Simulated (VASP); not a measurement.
Here is a VASP 6.6.1 calculation.

Contents of INCAR:

```
PREC = Accurate
ENCUT = 520
EDIFF = 1E-7
ISMEAR = 0
SIGMA = 0.02
LREAL = Auto
LASPH = True
NELM = 150
ALGO = Normal
ISIF = 2
LWAVE = False
LCHARG = False
ISPIN = 2
MAGMOM = 7.35 7.35 7.35 7.35 7.35 7.35 0 0 0 0 0 0 0 0 0 0 0 0 0 0
LORBIT = 11
LMAXMIX = 6
GGA = PS
NBANDS = 110
KPAR = 2
```

Contents of KPOINTS:

```
Automatic mesh
0
Gamma
  2 2 2
  0.5 0.5 0.5
```

File POSCAR:

```
Eu6C3N6Cl5
1.0
    1.0308003888      0.0000000000     -6.9717596893
   -4.7726051498     -6.1694517148      0.0223326537
   -4.7726051498      6.1694517148      0.0223326537
Eu C N Cl
6 3 6 5
Direct
    0.2667578479      0.0164615128      0.3488663347
    0.2684772863      0.3497118777      0.0156384584
    0.2685682830      0.6832814629      0.6822086834
    0.7307451181      0.6563109444      0.9887886131
    0.7329508022      0.9841879633      0.6469664763
    0.7328093177      0.3146735495      0.3166214895
    0.5004896823      0.3343740818      0.6667490932
    0.5017512680      0.6678842681      0.3336613182
    0.5019037746      0.0012164681      0.0002662790
    0.5542353840      0.2168055144      0.5491808938
    0.5554492308      0.5490380849      0.2172837104
    0.5556935945      0.8848720955      0.8814441786
    0.4467825638      0.4519166929      0.7843458820
    0.4457819735      0.7845392154      0.4506034379
    0.4458366814      0.1181017527      0.1169040261
    0.8487329184      0.2968530148      0.9590877808
    0.8488508157      0.6266986207      0.6292660421
    0.1486070985      0.7102833613      0.0427353000
    0.1498252627      0.0401824474      0.7030925835
    0.1497332361      0.3707233237      0.3724670435
```

Potentials or basis: VASP PAW PBE potentials, release 64 (Eu, C, N, Cl).

The run is started by

```console
$ cat potpaw_PBE.64/Eu/POTCAR potpaw_PBE.64/C/POTCAR potpaw_PBE.64/N/POTCAR potpaw_PBE.64/Cl/POTCAR > POTCAR
$ mpirun -np 4 vasp_std > vasp.out
```

**Question.** Predict the pressure.

**Answer.** -0.7 GPa.

**Question.** What does it give for the net moment?

**Answer.** 41.00 μB per cell.

**Question.** Predict the site moments.

**Answer.** Eu +6.61, +6.63 (equal values listed once); C +0.01, +0.02 (equal values listed once); N -0.03; Cl -0.02, -0.03 (equal values listed once) μB.

**Question.** What does it give for the largest force?

**Answer.** 0.205 eV/Å.

Stress tensor (GPa, compression positive):
```
-0.54  0.00 -0.10
 0.00 -0.76  0.00
-0.10  0.00 -0.90
```

Caveat: the k points lie up to 0.45 Å⁻¹ apart; the highest band isn't always empty, so the run may have too few bands; the PAW data sets were made with another functional, which shifts forces and pressure a little. The state reached can hang on the start; a lower one may exist.

Cost: the PBEsol single point behind this (20 atoms in its input) needed 21 min (wall time) on 4 MPI ranks of AMD EPYC 7R43 (Zen 3). The host was shared, so the time is rough.

Refining the calculation:

The output of the VASP run above holds a warning:

```
Your highest band is occupied at some k-points! Unless you are
performing a calculation for an insulator or semiconductor, without
unoccupied bands, you have included TOO FEW BANDS!! Please increase
the parameter NBANDS in file INCAR to ensure that the highest band
is unoccupied at all k-points. It is always recommended to include
a few unoccupied bands to accelerate the convergence of
molecular-dynamics runs (even for insulators or semiconductors),
since the presence of unoccupied bands improves wavefunction
prediction and helps to suppress 'band-crossings'.
```

With 110 bands the highest one wasn't always empty. A run without an empty band can't tell whether further states should be occupied, and if they should, its results are off.

The run was repeated with this line in the INCAR, all else as before:

```
NBANDS = 154
```

The warning no longer appears.

|  | first run | second run |
| --- | --- | --- |
| energy per atom, σ → 0 (eV) | -9.4240 | -9.4353 |
| size of the cell's net moment (μB) | 41.00 | 43.00 |
| largest force on an atom (eV/Å) | 0.205 | 0.173 |

With the change the net moment rises by 2.00 μB and the energy per atom falls by 0.0113 eV. As far as this setting goes, the second run's values are the better ones. The other settings and the input cell are as before, and weren't tested.

Both runs used VASP 6.6.1, the later one in a build with local bug fixes that don't change this comparison. The second took 20 min on one core of an Intel Xeon 6975P-C, on a shared host.
